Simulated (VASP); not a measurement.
# Li2Se (Fm-3m) in VASP: notebook, part 2 of 2

VASP 6.6.1. The steps go on from the part before.

### 4 Phonons, r2SCAN

This run uses another cell than the first one, of 19.03 Å³/atom.

Input file INCAR:

```
SYSTEM = Li2Se
PREC = Accurate ; ENCUT = 830
EDIFF = 1E-8 ; ISMEAR = 0
SIGMA = 0.01 ; LREAL = .FALSE.
LASPH = .TRUE. ; NELM = 120
ALGO = Normal ; ISIF = 2
LWAVE = .FALSE. ; LCHARG = .TRUE.
METAGGA = R2SCAN ; LMIXTAU = .TRUE.
IBRION = 6 ; NFREE = 2
POTIM = 0.015 ; NSW = 1
GGA_COMPAT = .FALSE.
```

Input file KPOINTS:

```
Automatic mesh
0
G
  8 8 8
  0 0 0
```

Input file POSCAR:

```
Li2Se
1.0
    3.0561449678      3.0561449678      0.0000000000
   -3.0561449678      3.0561449678      0.0000000000
    0.0000000000      3.0561449678      3.0561449678
Li Se
2 1
Direct
    0.2500000000      0.7500000000      0.5000000000
    0.7500000000      0.2500000000      0.5000000000
    0.0000000000      0.0000000000      0.0000000000
```

Potentials or basis: VASP PAW PBE potentials, release 64 (Li_sv, Se).

Command:

```
cat potpaw_PBE.64/Li_sv/POTCAR potpaw_PBE.64/Se/POTCAR > POTCAR
mpirun -np 1 vasp_std > vasp.out
```

OUTCAR:

```text
SYSTEM = Li2Se
   PREC = Accurate
   ENCUT = 830
   EDIFF = 1E-8
   ISMEAR = 0
   LREAL = .FALSE.
   LASPH = .TRUE.
   NELM = 120
   ISIF = 2
   METAGGA = R2SCAN
   IBRION = 6
   NFREE = 2
   POTIM = 0.015
   NSW = 1

 ion  position               nearest neighbor table
   1  0.250  0.750  0.500-   3 2.65   3 2.65   3 2.65   3 2.65
   2  0.750  0.250  0.500-   3 2.65   3 2.65   3 2.65   3 2.65
   3  0.000  0.000  0.000-   2 2.65   1 2.65   1 2.65   2 2.65   1 2.65   2 2.65   2 2.65   1 2.65

  LATTYP: Found a face centered cubic cell.
 ALAT       =     6.1122899356

  Lattice vectors:

 A1 = (   0.0000000000,   3.0561449678,   3.0561449678)
 A2 = (   3.0561449678,   0.0000000000,   3.0561449678)
 A3 = (   3.0561449678,   3.0561449678,   0.0000000000)

Analysis of symmetry for initial positions (statically):
=====================================================================
 Subroutine PRICEL returns:
[... 661 lines left out ...]
  in kB      -21.5683162    -21.5450603    -21.5450603      0.0000000      0.0000000     -0.0000000
  external PRESSURE =     -21.5528123 kB  Pullay stress =       0.0000000 kB
[... 18 lines left out ...]
  FREE ENERGIE OF THE ION-ELECTRON SYSTEM (eV)
  ---------------------------------------------------
  free  energy   TOTEN  =       -23.4125494648 eV

  energy  without entropy=      -23.4125494648  energy(sigma->0) =      -23.41254946

 INTERNAL STRAIN TENSORS FROM DISPLACED ATOMS
 ============================================

 INTERNAL STRAIN TENSOR FOR ION    1 for displacements in x,y,z  (eV/Angst):
          X           Y           Z          XY          YZ          ZX
  --------------------------------------------------------------------------------
  x     0.00000    -0.00000    -0.00000     0.00000    -0.90195     0.00000
  y    -0.00000     0.00000    -0.00000     0.00000     0.00000    -0.90195
  z    -0.00000    -0.00000     0.00000    -0.90195    -0.00000     0.00000

 INTERNAL STRAIN TENSOR FOR ION    3 for displacements in x,y,z  (eV/Angst):
          X           Y           Z          XY          YZ          ZX
  --------------------------------------------------------------------------------
  x     0.00000     0.00000     0.00000     0.00000     0.00000     0.00000
  y     0.00000     0.00000     0.00000     0.00000     0.00000     0.00000
  z     0.00000     0.00000     0.00000     0.00000     0.00000     0.00000

 Eigenvectors and eigenvalues of the dynamical matrix
 ----------------------------------------------------

   1 f  =   10.619599 THz    66.724908 2PiTHz  354.231691 cm-1    43.919112 meV
             X         Y         Z           dx          dy          dz
     -1.528072  4.584217  1.528072     0.302268    0.638480   -0.031260
      1.528072  4.584217  1.528072    -0.302268   -0.638480    0.031260
      0.000000  0.000000  0.000000     0.000000    0.000000    0.000000
[... 43 lines left out ...]
   9 f/i=    0.195343 THz     1.227377 2PiTHz    6.515943 cm-1     0.807874 meV
             X         Y         Z           dx          dy          dz
     -1.528072  4.584217  1.528072    -0.014469    0.047546    0.253549
      1.528072  4.584217  1.528072    -0.014469    0.047546    0.253549
      0.000000  0.000000  0.000000    -0.052130    0.171296    0.913469

 ELASTIC MODULI CONTR FROM IONIC RELAXATION (kBar)
 Direction    XX          YY          ZZ          XY          YZ          ZX
 --------------------------------------------------------------------------------
 XX          -0.0000      0.0000      0.0000     -0.0000      0.0000     -0.0000
 YY           0.0000     -0.0000     -0.0000     -0.0000     -0.0000      0.0000
 ZZ           0.0000     -0.0000     -0.0000      0.0000     -0.0000     -0.0000
 XY          -0.0000     -0.0000      0.0000    -14.1162     -0.0000     -0.0000
 YZ           0.0000     -0.0000     -0.0000     -0.0000    -14.1162      0.0000
 ZX          -0.0000      0.0000     -0.0000     -0.0000      0.0000    -14.1162
 --------------------------------------------------------------------------------
```

OSZICAR:

```text
N       E                     dE             d eps       ncg     rms          rms(c)
DAV:   1     0.372446771392E+02    0.37245E+02   -0.72921E+03   580   0.162E+03
DAV:   2    -0.175804606950E+02   -0.54825E+02   -0.52465E+02   700   0.246E+02
[... 96 lines left out ...]
DAV:   9    -0.234125494180E+02   -0.78906E-06   -0.35792E-07  1350   0.769E-03    0.133E-03
DAV:  10    -0.234125494405E+02   -0.22524E-07   -0.35113E-07  1218   0.972E-03    0.110E-03
DAV:  11    -0.234125494934E+02   -0.52845E-07   -0.40014E-08  1346   0.228E-03    0.817E-04
DAV:  12    -0.234125493700E+02    0.12339E-06   -0.12037E-07  1226   0.608E-03    0.525E-04
DAV:  13    -0.234125494705E+02   -0.10048E-06   -0.48908E-08  1210   0.374E-03    0.367E-04
DAV:  14    -0.234125494648E+02    0.56488E-08   -0.40243E-09   688   0.785E-04
   5 F= -.23412549E+02 E0= -.23412549E+02  d E =-.645920E-22
```

stdout:

```text
POSCAR found type information on POSCAR LiSe
 POSCAR found :  2 types and       3 ions
 scaLAPACK will be used
 -----------------------------------------------------------------------------
|                                                                             |
|                                                                             |
|     You enforced a specific xc type in the INCAR file but a different [...] |
|     I HOPE YOU KNOW WHAT YOU ARE DOING!                                     |
|                                                                             |
 -----------------------------------------------------------------------------

 LDA part: xc-table for (None), standard interpolation
 POSCAR, INCAR and KPOINTS ok, starting setup
 FFT: planning ... GRIDC
 FFT: planning ... GRID_SOFT
 FFT: planning ... GRID
 WAVECAR not read
 entering main loop
 Found     2 degrees of freedom:
 Finite differences POTIM= 0.01500 DOF=   2
 bond charge predicted
 Finite differences progress:
 bond charge predicted
 Finite differences progress:
 bond charge predicted
 Finite differences progress:
 bond charge predicted
 Finite differences progress:
```

Wall time 53 min (1 thread of Oxide Virtual Turin-like, shared host); peak memory 0.39 GiB.

What came out:

```
Highest phonon frequency at Γ, LO-TO splitting left out : 354 cm⁻¹
```

Phonon frequencies in cm⁻¹ (negative: imaginary):
```tsv
q point	frequencies
(0.000, 0.000, 0.000)	-7 -7 -7 263 263 263 354 354 354
```

Caveat: the cell stands under pressure or tension, which shifts response properties; the PAW data sets were made with another functional, which shifts forces and pressure a little.

Refining the calculation:

A setting needs another look in one of the VASP runs behind these results (Li2Se, r2SCAN, 8×8×8 mesh). r²SCAN is sensitive to the real-space grid, which ENCUT sets, and second derivatives magnify grid errors. So frequencies from ENCUT = 830 eV have to be checked at higher ones.

The run was repeated with this line in the INCAR, all else as before:

```
ENCUT = 1080
```

A third run, with ENCUT = 1380, tests whether that is enough.

|  | first run | second run | third run |
| --- | --- | --- | --- |
| lowest mode of the calculated cell (cm⁻¹) | -7 | 0 | -4 |
| highest mode of the calculated cell (cm⁻¹) | 354 | 317 | 341 |

A negative frequency stands for an imaginary one. From the first run to the second the highest mode falls by 37 cm⁻¹ (10 %), and in the third it rises by 24 cm⁻¹. So a higher cutoff alone hasn't settled the frequencies, and the later runs aren't shown to be better than the first.

All runs used VASP 6.6.1, the later ones in a build with local bug fixes that don't change this comparison. The second took 26 min on one core of an Intel Xeon 6975P-C, on a shared host.
